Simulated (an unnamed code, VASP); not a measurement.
**SiTe3 in VASP and in the unnamed code**

INCAR

```
PREC = Accurate ; ENCUT = 600
EDIFF = 1E-7 ; ISMEAR = 0
SIGMA = 0.1 ; LREAL = F
LASPH = T ; NELM = 60
ALGO = Normal ; ISIF = 3
LWAVE = F ; LCHARG = F
GGA = PE ; IBRION = 2
NSW = 90 ; EDIFFG = -0.04
```

The input KPOINTS:

```
regular mesh
0
Gamma
  4 4 4
```

Contents of POSCAR:

```
SiTe3
1.0
   -3.2176667500      3.2176667500      3.2176667500
    3.2176667500     -3.2176667500      3.2176667500
    3.2176667500      3.2176667500     -3.2176667500
Si Te
1 3
Direct
    0.0000000000      0.0000000000      0.0000000000
    0.0000000000      0.5000000000      0.5000000000
    0.5000000000      0.0000000000      0.5000000000
    0.5000000000      0.5000000000      0.0000000000
```

Input for the unnamed code:

```yaml
crystal:
  lattice:
    - [-3.21766675, 3.21766675, 3.21766675]
    - [3.21766675, -3.21766675, 3.21766675]
    - [3.21766675, 3.21766675, -3.21766675]
  atoms:
    - { symbol: Si, position: [0.0, 0.0, 0.0] }
    - { symbol: Te, position: [0.0, 0.5, 0.5] }
    - { symbol: Te, position: [0.5, 0.0, 0.5] }
    - { symbol: Te, position: [0.5, 0.5, 0.0] }
basis:
  ecutwfc: 420
kpoints:
  mp_grid: { grid: [4, 4, 4] }
hamiltonian:
  xc: pbe
scf:
  occupations: { method: gaussian, width: 0.1 }
  lower_state_search: "off"
output:
  forces: true
  stress: true
  eigenvalues: true
relax:
  adjacent_minimum: "off"
  f_tol: 0.04
  max_steps: 70
  cell: { stress_tol: 0.4 }
```

Alike in both runs: task relaxation of cell and atoms; functional PBE; k mesh 4 × 4 × 4; occupations gaussian, width 0.1 eV; no spin polarisation.

|  | VASP | unnamed code |
| --- | --- | --- |
| version | VASP 6.6.1 | unnamed code |
| potentials or method | VASP PAW PBE potentials, release 64 (Si, Te) | scalar-relativistic, plane waves, PAW |
| plane-wave cutoff (eV) | 600 | 420 |
| valence electrons in the cell | 22 | 52 |

```tsv
	VASP	unnamed code	unnamed code less VASP
gap on the k mesh at the Fermi level, each at its own relaxed structure (eV)	none	none	-
relaxed volume (Å³/atom)	29.47	29.60	+0.121
relaxed cell length with the largest relative difference (Å)	5.350	5.358	+0.0073
energy change over the relaxation (meV/atom)	-61	-61	-0.2
```

A gap of «none» marks a metal or a gap that the smearing closes. The two sets of potentials don't hold the same shells in valence.

Caveats: the bands computed are all filled at some k points, so no gap is given. Spin-orbit coupling is left out, which matters for the levels of Te.

How long it took:

|  | VASP | unnamed code |
| --- | --- | --- |
| wall time | not given | 6.8 s |
| run on | 1 core | 1 thread |
| processor | AMD EPYC 9R45 (Zen 5) | AMD EPYC 7R32 (Zen 2) |
| launch command | `mpirun -np 1 vasp_std > vasp.out` | `dft run input.yaml --threads 1 --pin off --max-ram 2560MiB --backend cpu --events-out ev --progress --plain --runs-dir out` |

Each run was timed once on a shared host, so it is rough. The unnamed code's time covers its whole relaxation, of 4 steps. The unnamed code was a development build. These times show the scale of the cost.

Refining the calculation:

There is a warning in the output of the VASP run above:

```
Your highest band is occupied at some k-points! Unless you are
performing a calculation for an insulator or semiconductor, without
unoccupied bands, you have included TOO FEW BANDS!! Please increase
the parameter NBANDS in file INCAR to ensure that the highest band
is unoccupied at all k-points. It is always recommended to include
a few unoccupied bands to accelerate the convergence of
molecular-dynamics runs (even for insulators or semiconductors),
since the presence of unoccupied bands improves wavefunction
prediction and helps to suppress 'band-crossings'.
```

With 15 bands the highest one wasn't always empty. A run without an empty band can't tell whether further states should be occupied, and if they should, its results are off.

So the calculation was run again with this line in the INCAR, and nothing else changed:

```
NBANDS = 21
```

The warning no longer appears.

|  | first run | second run |
| --- | --- | --- |
| energy per atom, σ → 0 (eV) | -3.4621 | -3.4648 |
| relaxed volume per atom (Å³) | 29.47 | 29.42 |
| relaxed length of the first cell vector (Å) | 5.350 | 5.347 |

With the change the energy per atom falls by 0.0027 eV. As far as this setting goes, the second run's values are the better ones. But the second run ends far from its input cell, whose plane waves it kept, so it should be relaxed again from there. The other settings and the input cell are as before, and weren't tested.

Both runs used VASP 6.6.1, the later one in a build with local bug fixes that don't change this comparison.
